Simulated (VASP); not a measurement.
ZrS2: G0W0 quasiparticle levels with PBE

The system is ZrS2.

```
Zr S
1.0
     3.67440    0.00000    0.00000
    -1.83720    3.18212    0.00000
     0.00000    0.00000    5.85686
Zr S
1 2
Direct
  0.00000 0.00000 0.00000
  0.33333 0.66667 0.24623
  0.66667 0.33333 0.75377
```

| Item | Value |
| --- | --- |
| Program | VASP 6.6.1 |
| Task | G0W0 quasiparticle levels |
| Functional | PBE |
| Potentials or basis | VASP PAW PBE potentials, release 64 (Zr_sv_GW, S_GW) |
| Cutoff | 500 eV |
| k mesh | 6 × 6 × 2 |
| Occupations | gaussian, width 0.01 eV |
| Spin | no spin polarisation |
| Dipole correction | no |
| GW scheme | G0W0 |
| GW iterations | 1 |
| Cutoff of the response function | 60 |
| Frequency points | 48 |
| Empty bands | 91 |
| Further INCAR settings | ALGO = EVGW0; EDIFF = 1e-08; NBANDS = 103 |

- Quasiparticle gap: 1.77 eV
- Least direct quasiparticle gap: 2.55 eV
- Band gap of the starting levels on the mesh: 0.88 eV
- Least direct gap of the starting levels on the mesh: 1.49 eV

Run time: 17 min on 1 thread of Intel(R) Xeon(R) Platinum 8259CL CPU @ 2.50GHz (Skylake/Cascade Lake) (shared host), peak memory 1.2 GiB.

Caveat: the k points lie up to 0.54 Å⁻¹ apart; screening cutoff and mesh are small and nothing is extrapolated, so the quasiparticle values aren't converged.

Checking the settings:

There is a warning in the output of the VASP run above:

```
Automatic setting of frequency mesh for GW failed. Frequency mesh
properly not suitable for determining QP energies. Consider
increasing number of kpoints.
```

The frequency grid, with NOMEGA = 48 and OMEGAMAX left to VASP, is too coarse for a Kohn–Sham gap of 0.88 eV. By default VASP stretches the grid to reach the deepest valence level, and Zr_sv_GW holds deep semicore states, so few points are left for the transitions near the gap. The warning speaks of k-points, but it appears when OMEGAMAX/NOMEGA is more than about half the Kohn–Sham gap, and a denser frequency grid ends it on the same k mesh.

The run was repeated with these lines in the INCAR, all else as before:

```
NOMEGA = 96
OMEGAMAX = 30
```

The warning no longer appears. A third run, with NOMEGA = 192, tests whether that is enough.

|  | first run | second run | third run |
| --- | --- | --- | --- |
| quasiparticle gap (eV) | 1.77 | 1.64 | 1.61 |
| least direct quasiparticle gap (eV) | 2.55 | 2.41 | 2.38 |

The coarse grid made the gap 0.13 eV wider than the second run's. Refining further moves it by only 0.03 eV, so about 1.61 eV is the value to keep from these settings. The k mesh, the bands and the response cutoff are unchanged, so this says nothing about their convergence.

All runs used VASP 6.6.1, the later ones in a build with local bug fixes that don't change this comparison. The second took 16 min on one core of an Intel Xeon Platinum 8375C, on a shared host.

The calculation was started with:

```sh
cat potpaw_PBE.64/Zr_sv_GW/POTCAR potpaw_PBE.64/S_GW/POTCAR > POTCAR
cp INCAR.step1 INCAR
mpirun -np 1 vasp_std > vasp.out
cp INCAR.step2 INCAR
mpirun -np 1 vasp_std > vasp.out
cp INCAR.step3 INCAR
mpirun -np 1 vasp_std > vasp.out
```
